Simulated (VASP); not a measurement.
# CsPbCl3: what each functional gives for the gap, part 2 of 3

Aim: the gap of CsPbCl3 on one structure at many levels of theory. The starting structure is a measured crystal structure from the Crystallography Open Database. Cell and atoms stay as given. Meshes and data sets differ where the inputs say so.

VASP 6.6.1.

Results so far: LDA 1.706 eV; PBE 1.935 eV; r2SCAN 2.304 eV.

**5. Bands with TB-mBJ**

Level of this step: TB-mBJ; plane waves and PAW (Pb_d, Cs_sv, Cl) (VASP).

TB-mBJ is a local potential fitted to gaps: it costs far less than a hybrid but gives no energy. Its energies, forces and stress mean nothing.

The input, INCAR:

```
SYSTEM = CsPbCl3
PREC = Accurate
ENCUT = 350
EDIFF = 1E-06
NELM = 150
ISMEAR = 0
SIGMA = 0.03
LREAL = .FALSE.
ALGO = Normal
METAGGA = MBJ
LASPH = .TRUE.
NBANDS = 37
LORBIT = 11
LWAVE = .FALSE.
LCHARG = .FALSE.
KPAR = 8
```

The input, POSCAR:

```
CsPbCl3
1.0
    5.6050000000      0.0000000000      0.0000000000
    0.0000000000      5.6050000000      0.0000000000
    0.0000000000      0.0000000000      5.6050000000
Pb Cs Cl
1 1 3
Direct
    0.5000000000      0.5000000000      0.5000000000
    0.0000000000      0.0000000000      0.0000000000
    0.5000000000      0.5000000000      0.0000000000
    0.5000000000      0.0000000000      0.5000000000
    0.0000000000      0.5000000000      0.5000000000
```

The input, KPOINTS:

```
Automatic mesh
0
Gamma
4 4 4
0 0 0
```

The input, KPOINTS_OPT:

```
Line mode
8
Line-mode
Reciprocal
  0.00000000   0.00000000   0.00000000 GAMMA
  0.00000000   0.50000000   0.00000000 X

  0.00000000   0.50000000   0.00000000 X
  0.50000000   0.50000000   0.00000000 M

  0.50000000   0.50000000   0.00000000 M
  0.00000000   0.00000000   0.00000000 GAMMA

  0.00000000   0.00000000   0.00000000 GAMMA
  0.50000000   0.50000000   0.50000000 R

  0.50000000   0.50000000   0.50000000 R
  0.00000000   0.50000000   0.00000000 X

  0.50000000   0.50000000   0.00000000 M
  0.50000000   0.50000000   0.50000000 R
```

PAW data sets: Pb_d, Cs_sv and Cl (PBE family, release 64).

The run is started by

```sh
mpirun -np 8 vasp_std
```

The log of the run:

```text
[banner, memory and clock lines left out]
running    8 mpi-ranks, on    1 nodes
[...]
[... a notice as in an earlier step ...]

 [... a notice as in an earlier step ...]

 LDA part: xc-table for (None), standard interpolation
 POSCAR, INCAR and KPOINTS ok, starting setup
[...]
entering main loop
       N       E                     dE             d eps       ncg     rms          rms(c)
DAV:   1     0.199898578177E+04    0.19990E+04   -0.15213E+04   740   0.812E+02
DAV:   2     0.167033137489E+04   -0.32865E+03   -0.30742E+03   838   0.239E+02
DAV:   3     0.162951558262E+04   -0.40816E+02   -0.40252E+02   944   0.968E+01
DAV:   4     0.162809024215E+04   -0.14253E+01   -0.14218E+01   851   0.220E+01
[...]
DAV:   8     0.162661327024E+04   -0.14141E+01   -0.35600E+00   771   0.823E+00    0.201E+01
DAV:   9     0.162817128802E+04    0.15580E+01   -0.16416E+00   870   0.618E+00    0.172E+01
DAV:  10     0.163270061415E+04    0.45293E+01   -0.10496E+01   859   0.147E+01    0.146E+01
[... 130 further cycles ...]
[...]
|     density mixing parameters otherwise.                                    |
|                                                                             |

   1 F= 0.16476086E+04 E0= 0.16476086E+04  d E =-.278112E-27
 Start KPOINTS_OPT (optional k-point list driver)
k-point batch [1-10\48]
       N       E                     dE             ncg
DAV:   1     0.564262709479E+04    0.20548E+04     1395
DAV:   2    -0.227138076153E+03   -0.58698E+04     1480
DAV:   3    -0.134580505909E+04   -0.11187E+04     1480
DAV:   4    -0.146534518490E+04   -0.11954E+03     1472
[...]
DAV:  24    -0.148464938330E+04   -0.38249E-05     1166
DAV:  25    -0.148464938512E+04   -0.18206E-05     1112
DAV:  26    -0.148464938599E+04   -0.86930E-06     1011
[...]
k-point batch [41-48\48]
       N       E                     dE             ncg
DAV:   1     0.573128603164E+04   -0.30084E+04     1112
DAV:   2     0.113820347380E+04   -0.45931E+04     1184
DAV:   3     0.202134475461E+03   -0.93607E+03     1184
DAV:   4     0.845905381018E+02   -0.11754E+03     1168
[...]
DAV:  25     0.632346998247E+02   -0.31919E-05      827
DAV:  26     0.632346981014E+02   -0.17233E-05      784
DAV:  27     0.632346971719E+02   -0.92947E-06      760
```

It took 2.9 min on 8 MPI ranks of Intel Xeon Platinum 8488C (Sapphire Rapids), shared host; peak memory 2.4 GiB.

OUTCAR, selected parts (step 5):

```text
  Total      301.2299711    301.2299711    301.2299711     -0.0000000      0.0000000      0.0000000
  in kB     2740.8288166   2740.8288166   2740.8288166     -0.0000000      0.0000000      0.0000000
  external PRESSURE =    2740.8288166 kB  Pullay stress =       0.0000000 kB

  FREE ENERGIE OF THE ION-ELECTRON SYSTEM (eV)
  ---------------------------------------------------
  free  energy   TOTEN  =      1647.6085966791 eV

  energy  without entropy=     1647.6085966791  energy(sigma->0) =     1647.60859668

[... 3 parts as in an earlier step ...]

[... 1 further part left out ...]
[key lines of the parts left out:]
E-fermi :   6.7812
```

The log as kept lacks single lines of electronic cycles.

The electronic loop didn't reach EDIFF within its 150 cycles (NELM).

**6. Bands with LDA + spin-orbit coupling**

Spin-orbit coupling is switched on in this step.

The input, INCAR:

```
SYSTEM = CsPbCl3
PREC = Accurate
ENCUT = 350
EDIFF = 1E-06
NELM = 100
ISMEAR = 0
SIGMA = 0.03
LREAL = .FALSE.
ALGO = Normal
GGA = CA
LNONCOLLINEAR = .TRUE.
MAGMOM = 0 0 0 0 0 0 0 0 0 0 0 0 0 0 0
NBANDS = 56
GGA_COMPAT = .FALSE.
LASPH = .TRUE.
LSORBIT = .TRUE.
LORBIT = 11
LWAVE = .FALSE.
LCHARG = .FALSE.
KPAR = 8
```

POSCAR is that of step 5.

KPOINTS is that of step 5.

KPOINTS_OPT is that of step 5.

The projector-augmented-wave data sets are Pb_d, Cs_sv and Cl (LDA family, release 64).

The run is started by

```sh
mpirun -np 8 vasp_ncl
```

The log of the run:

```text
[banner, memory and clock lines left out]
running    8 mpi-ranks, on    1 nodes
[...]
[... a notice as in an earlier step ...]

 LDA part: xc-table for (Slater(with rela. corr.)+CA(PZ))
 , standard interpolation
 POSCAR, INCAR and KPOINTS ok, starting setup
[...]
entering main loop
       N       E                     dE             d eps       ncg     rms          rms(c)
DAV:   1     0.361614873535E+03    0.36161E+03   -0.15614E+04  1120   0.107E+03
DAV:   2     0.285165523462E+02   -0.33310E+03   -0.32102E+03  1352   0.300E+02
DAV:   3    -0.186892836117E+02   -0.47206E+02   -0.46753E+02  1464   0.134E+02
DAV:   4    -0.205814110569E+02   -0.18921E+01   -0.18860E+01  1488   0.344E+01
[...]
DAV:  11    -0.198765952349E+02    0.30960E-05   -0.65616E-04  1648   0.218E-01    0.140E-02
DAV:  12    -0.198765916814E+02    0.35535E-05   -0.56281E-05  1464   0.522E-02    0.784E-03
DAV:  13    -0.198765908767E+02    0.80464E-06   -0.97207E-06  1568   0.393E-02
   1 F= -.19876591E+02 E0= -.19876591E+02  d E =-.927121E-20  mag=    -0.0000     0.0000    -0.0000
 Start KPOINTS_OPT (optional k-point list driver)
k-point batch [1-10\48]
       N       E                     dE             ncg
DAV:   1     0.317770454276E+03   -0.25992E+04     1120
DAV:   2    -0.298332654571E+04   -0.33011E+04     1352
DAV:   3    -0.344528963716E+04   -0.46196E+03     1440
DAV:   4    -0.346444864035E+04   -0.19159E+02     1456
DAV:   5    -0.346512759063E+04   -0.67895E+00     1544
DAV:   6    -0.346515780259E+04   -0.30212E-01     1656
DAV:   7    -0.346515832076E+04   -0.51817E-03     1632
DAV:   8    -0.346515833353E+04   -0.12773E-04     1536
DAV:   9    -0.346515833366E+04   -0.13053E-06      992
[...]
k-point batch [41-48\48]
       N       E                     dE             ncg
DAV:   1     0.137667029272E+04   -0.69903E+04      896
DAV:   2    -0.120346501926E+04   -0.25801E+04     1080
DAV:   3    -0.158091037584E+04   -0.37745E+03     1144
DAV:   4    -0.159735362123E+04   -0.16443E+02     1072
DAV:   5    -0.159830179309E+04   -0.94817E+00     1256
DAV:   6    -0.159833231650E+04   -0.30523E-01     1272
DAV:   7    -0.159833296103E+04   -0.64453E-03     1264
DAV:   8    -0.159833297421E+04   -0.13182E-04     1248
DAV:   9    -0.159833297468E+04   -0.46539E-06      736
```

The job ended after 71 s (8 MPI ranks; peak memory 3.3 GiB; 9.2 min of CPU time).

From OUTCAR (step 6):

```text
  Total       -1.3891781     -1.3891781     -1.3891781      0.0000000     -0.0000000     -0.0000000
  in kB      -12.6398421    -12.6398421    -12.6398421      0.0000000     -0.0000000     -0.0000000
  external PRESSURE =     -12.6398421 kB  Pullay stress =       0.0000000 kB

  FREE ENERGIE OF THE ION-ELECTRON SYSTEM (eV)
  ---------------------------------------------------
  free  energy   TOTEN  =       -19.8765908767 eV

  energy  without entropy=      -19.8765908767  energy(sigma->0) =      -19.87659088

 magnetization (x)
# of ion       s       p       d       tot
------------------------------------------
    1        0.000   0.000   0.000   0.000
    2       -0.000   0.000  -0.000  -0.000
    3       -0.000   0.000   0.000   0.000
    4        0.000   0.000   0.000   0.000
    5        0.000   0.000   0.000   0.000
--------------------------------------------------
tot          0.000   0.000   0.000   0.000

 magnetization (y)
# of ion       s       p       d       tot
------------------------------------------
    1        0.000   0.000   0.000   0.000
    2        0.000   0.000   0.000   0.000
    3       -0.000  -0.000   0.000  -0.000
    4       -0.000   0.000   0.000  -0.000
    5        0.000  -0.000   0.000  -0.000
--------------------------------------------------
tot          0.000  -0.000   0.000  -0.000

 magnetization (z)
# of ion       s       p       d       tot
------------------------------------------
    1        0.000  -0.000  -0.000  -0.000
    2        0.000   0.000   0.000   0.000
    3       -0.000   0.000   0.000  -0.000
    4        0.000   0.000   0.000   0.000
    5       -0.000   0.000   0.000  -0.000
--------------------------------------------------
tot         -0.000  -0.000  -0.000  -0.000

[... 2 parts as in an earlier step ...]

[... 2 further parts left out ...]
[key lines of the parts left out:]
E-fermi :   1.7735
```

LDA + spin-orbit coupling gives a direct gap of 0.643 eV. The least gap is -1.062 eV from that of LDA.

**7. Bands with r2SCAN + spin-orbit coupling**

INCAR, as its differences from that of step 6:

```diff
@@ -9,3 +9,4 @@
 ALGO = Normal
-GGA = CA
+METAGGA = R2SCAN
+LASPH = .TRUE.
 LNONCOLLINEAR = .TRUE.
@@ -14,3 +15,2 @@
 GGA_COMPAT = .FALSE.
-LASPH = .TRUE.
 LSORBIT = .TRUE.
```

POSCAR is that of step 6.

KPOINTS is that of step 6.

KPOINTS_OPT is that of step 6.

The projector-augmented-wave data sets are Pb_d, Cs_sv and Cl (PBE family, release 64).

The run is started by

```sh
mpirun -np 8 vasp_ncl
```

The log of the run:

```text
[... set-up lines as in an earlier step ...]
 entering main loop
       N       E                     dE             d eps       ncg     rms          rms(c)
DAV:   1     0.274733490894E+03    0.27473E+03   -0.15882E+04  1120   0.109E+03
DAV:   2    -0.684310510468E+02   -0.34316E+03   -0.33064E+03  1344   0.308E+02
DAV:   3    -0.117839706051E+03   -0.49409E+02   -0.48940E+02  1480   0.138E+02
DAV:   4    -0.119774019688E+03   -0.19343E+01   -0.19275E+01  1448   0.350E+01
[...]
DAV:  13    -0.108604672256E+03    0.10542E-05   -0.31513E-05  1480   0.493E-02    0.594E-03
DAV:  14    -0.108604671165E+03    0.10910E-05   -0.65233E-06  1416   0.157E-02    0.201E-03
DAV:  15    -0.108604671017E+03    0.14723E-06   -0.31672E-07   872   0.429E-03
   1 F= -.10860467E+03 E0= -.10860467E+03  d E =-.120981E-16  mag=    -0.0000     0.0000    -0.0000
 Start KPOINTS_OPT (optional k-point list driver)
k-point batch [1-10\48]
       N       E                     dE             ncg
DAV:   1     0.346912424135E+03   -0.25700E+04     1120
DAV:   2    -0.315216533475E+04   -0.34991E+04     1368
DAV:   3    -0.361886878342E+04   -0.46670E+03     1384
DAV:   4    -0.363989638837E+04   -0.21028E+02     1496
DAV:   5    -0.364066696224E+04   -0.77057E+00     1520
DAV:   6    -0.364070149936E+04   -0.34537E-01     1656
DAV:   7    -0.364070241079E+04   -0.91144E-03     1608
DAV:   8    -0.364070241822E+04   -0.74263E-05     1544
DAV:   9    -0.364070241836E+04   -0.14406E-06      984
[...]
k-point batch [41-48\48]
       N       E                     dE             ncg
DAV:   1     0.140008833277E+04   -0.69669E+04      896
DAV:   2    -0.133591740157E+04   -0.27360E+04     1088
DAV:   3    -0.172100053669E+04   -0.38508E+03     1120
DAV:   4    -0.173873884144E+04   -0.17738E+02     1056
DAV:   5    -0.173980496950E+04   -0.10661E+01     1264
DAV:   6    -0.173983285284E+04   -0.27883E-01     1256
DAV:   7    -0.173983326864E+04   -0.41580E-03     1280
DAV:   8    -0.173983328065E+04   -0.12007E-04     1216
DAV:   9    -0.173983328108E+04   -0.43397E-06      720
```

It took 4.2 min on 8 MPI ranks; peak memory 3.9 GiB; 33 min of CPU time.

Parts of OUTCAR (step 7):

```text
  Total        0.9503121      0.9503121      0.9503121      0.0000000      0.0000000     -0.0000000
  in kB        8.6466923      8.6466923      8.6466923      0.0000000      0.0000000     -0.0000000
  external PRESSURE =       8.6466923 kB  Pullay stress =       0.0000000 kB

  FREE ENERGIE OF THE ION-ELECTRON SYSTEM (eV)
  ---------------------------------------------------
  free  energy   TOTEN  =      -108.6046710174 eV

  energy  without entropy=     -108.6046710174  energy(sigma->0) =     -108.60467102

 magnetization (x)
# of ion       s       p       d       tot
------------------------------------------
    1       -0.000   0.000  -0.000  -0.000
    2       -0.000  -0.000  -0.000  -0.000
    3       -0.000  -0.000   0.000  -0.000
    4        0.000   0.000   0.000   0.000
    5       -0.000   0.000   0.000  -0.000
--------------------------------------------------
tot         -0.000   0.000  -0.000  -0.000

 magnetization (y)
# of ion       s       p       d       tot
------------------------------------------
    1        0.000   0.000   0.000   0.000
    2       -0.000   0.000  -0.000  -0.000
    3        0.000   0.000   0.000   0.000
    4       -0.000  -0.000   0.000  -0.000
    5       -0.000   0.000   0.000   0.000
--------------------------------------------------
tot         -0.000   0.000   0.000   0.000

 magnetization (z)
# of ion       s       p       d       tot
------------------------------------------
    1        0.000   0.000   0.000   0.000
    2        0.000  -0.000   0.000   0.000
    3       -0.000  -0.000   0.000  -0.000
    4       -0.000  -0.000   0.000  -0.000
    5        0.000   0.000   0.000   0.000
--------------------------------------------------
tot          0.000   0.000   0.000   0.000

[... 3 parts as in an earlier step ...]

[... 1 further part left out ...]
[key lines of the parts left out:]
E-fermi :   1.7768
```

r2SCAN + spin-orbit coupling gives a direct gap of 1.208 eV. The least gap is -1.096 eV from that of r2SCAN.

**8. Bands with TB-mBJ + spin-orbit coupling**

INCAR, as its differences from that of step 7:

```diff
@@ -4,3 +4,3 @@
 EDIFF = 1E-06
-NELM = 100
+NELM = 150
 ISMEAR = 0
@@ -9,3 +9,3 @@
 ALGO = Normal
-METAGGA = R2SCAN
+METAGGA = MBJ
 LASPH = .TRUE.
```

POSCAR is that of step 7.

KPOINTS is that of step 7.

KPOINTS_OPT is that of step 7.

The run is started by

```sh
mpirun -np 8 vasp_ncl
```

The log of the run:

```text
[... set-up lines as in an earlier step ...]
 entering main loop
       N       E                     dE             d eps       ncg     rms          rms(c)
DAV:   1     0.202129472182E+04    0.20213E+04   -0.15659E+04  1120   0.106E+03
DAV:   2     0.167993259081E+04   -0.34136E+03   -0.32875E+03  1344   0.303E+02
DAV:   3     0.162928004060E+04   -0.50653E+02   -0.50287E+02  1496   0.139E+02
DAV:   4     0.162766514023E+04   -0.16149E+01   -0.16085E+01  1376   0.326E+01
[...]
DAV:   8     0.162664572106E+04   -0.98971E+00   -0.25206E+00  1240   0.945E+00    0.210E+01
DAV:   9     0.162854773252E+04    0.19020E+01   -0.29515E+00  1320   0.119E+01    0.154E+01
DAV:  10     0.163519326519E+04    0.66455E+01   -0.12943E+01  1352   0.214E+01    0.169E+01
[... 130 further cycles ...]
DAV: 141     0.178829216483E+04   -0.20618E+02   -0.50153E+02  1496   0.698E+02    0.147E+02
DAV: 142     0.178667969872E+04   -0.16125E+01   -0.12079E+02  1256   0.116E+02    0.152E+02
DAV: 143     0.179792944744E+04    0.11250E+02   -0.30714E+02  2048   0.718E+02    0.153E+02
[...]
DAV: 150     0.175189548760E+04    0.99726E+01   -0.21901E+02  1984   0.218E+02
 [... a notice as in an earlier step ...]

   1 F= 0.17518955E+04 E0= 0.17518955E+04  d E =-.153353E-27  mag=     0.0000    -0.0000    -0.0000
 Start KPOINTS_OPT (optional k-point list driver)
k-point batch [1-10\48]
       N       E                     dE             ncg
DAV:   1     0.129355942459E+05    0.10019E+05     1936
DAV:   2     0.371017049532E+04   -0.92254E+04     2240
DAV:   3     0.118440279500E+04   -0.25258E+04     2240
DAV:   4     0.462793000088E+03   -0.72161E+03     2240
[...]
DAV:  71    -0.323293440496E+01   -0.13891E-05     1040
DAV:  72    -0.323293545466E+01   -0.10497E-05     1040
DAV:  73    -0.323293624958E+01   -0.79492E-06     1040
[...]
k-point batch [41-48\48]
       N       E                     dE             ncg
DAV:   1     0.128057007171E+05    0.44387E+04     1472
DAV:   2     0.443748014737E+04   -0.83682E+04     1792
DAV:   3     0.218723377862E+04   -0.22502E+04     1792
DAV:   4     0.156073056418E+04   -0.62650E+03     1792
[...]
DAV:  75     0.112633095274E+04   -0.14642E-05      832
DAV:  76     0.112633095162E+04   -0.11262E-05      832
DAV:  77     0.112633095075E+04   -0.86662E-06      832
```

The job ended after 12 min (8 MPI ranks; peak memory 4.4 GiB).

**Going back to the run that failed**

The band run in step 5 didn't reach self-consistency in the 150 steps that NELM allowed. Late in its longest cycle it stood at:

```text
DAV: 148     0.164937133497E+04   -0.27434E+01   -0.14144E+01   906   0.268E+01    0.849E+01
DAV: 149     0.165024906027E+04    0.87773E+00   -0.92749E+00   992   0.295E+01    0.884E+01
DAV: 150     0.164760859668E+04   -0.26405E+01   -0.14537E+01  1030   0.325E+01
```

VASP says so:

```text
 -----------------------------------------------------------------------------
|                                                                             |
|           W    W    AA    RRRRR   N    N  II  N    N   GGGG   !!!           |
|           W    W   A  A   R    R  NN   N  II  NN   N  G    G  !!!           |
|           W    W  A    A  R    R  N N  N  II  N N  N  G       !!!           |
|           W WW W  AAAAAA  RRRRR   N  N N  II  N  N N  G  GGG   !            |
|           WW  WW  A    A  R   R   N   NN  II  N   NN  G    G                |
|           W    W  A    A  R    R  N    N  II  N    N   GGGG   !!!           |
|                                                                             |
|     The electronic self-consistency was not achieved in the given           |
|     number of steps (NELM). The forces and other quantities evaluated       |
|     might not be reliable so examine the results carefully. If you find     |
|     spurious results, we suggest increasing NELM, if you were close to      |
|     convergence or switching to a different ALGO or adjusting the           |
|     density mixing parameters otherwise.                                    |
|                                                                             |
 -----------------------------------------------------------------------------
```

The first run and the new tries:

| run | outcome | wall time |
| --- | --- | --- |
| first run | not converged after 150 cycles | 2.9 min |
| the same settings | not converged after 150 cycles | 4.4 min |
| gentler mixing of the density and more electronic steps | stopped with an error | 6.2 min |
| the data sets Pb_d_GW + Cs_sv_GW + Cl_GW at 520 eV and more electronic steps | converged after 38 cycles | 85 s |

The first run was on 8 MPI ranks of Intel Xeon Platinum 8488C (Sapphire Rapids), shared host. The new runs used another build of VASP 6.6.1, on 8 MPI ranks of AMD EPYC (Zen 3) in a virtual machine, shared host. The input that worked differs from the first in these lines:

```diff
-ENCUT = 350
+ENCUT = 520
-NELM = 150
+NELM = 300
-NBANDS = 37
```

Started by `mpirun -np 8 vasp_std`, it ends with:

```text
DAV:  36     0.163312763321E+04    0.33555E-04   -0.12906E-08   318   0.190E-03    0.246E-04
DAV:  37     0.163312761476E+04   -0.18445E-04   -0.80027E-09   324   0.132E-03    0.398E-04
DAV:  38     0.163312761502E+04    0.25871E-06   -0.56615E-09   318   0.116E-03
   1 F= 0.16331276E+04 E0= 0.16331276E+04  d E =-.733274E-29
```

Among its results: gap 2.878 eV. The run that converged has the data sets Pb_d_GW, Cs_sv_GW and Cl_GW in place of Pb_d, Cs_sv and Cl. Gentler mixing on the first data sets didn't help. The new run's energies have another zero than those of runs on the first data sets.

Other runs above failed in the same way:

| run | what worked | outcome | wall time, on various hosts |
| --- | --- | --- | --- |
| TB-mBJ with spin-orbit coupling band run (step 8) | the data sets Pb_d_GW + Cs_sv_GW + Cl_GW at 520 eV and more electronic steps | converged after 41 cycles; gap 1.670 eV | 12 min (8 ranks) → 6 min (16 ranks) |

(Part 2 of 3 ends here.)

[Lines on the potential files, build, host, timing and source positions are cut from VASP's logs without a mark.]

[Logs are printed without paths, hosts, clocks, repeated set-up lines and the standing remarks that a program may print on its own settings, such as how far it seeks lower states.]

[Hosts, paths, dates, database ids (printed as entryN), source tags and the programs' standing remarks are cut or masked in the printed files.]
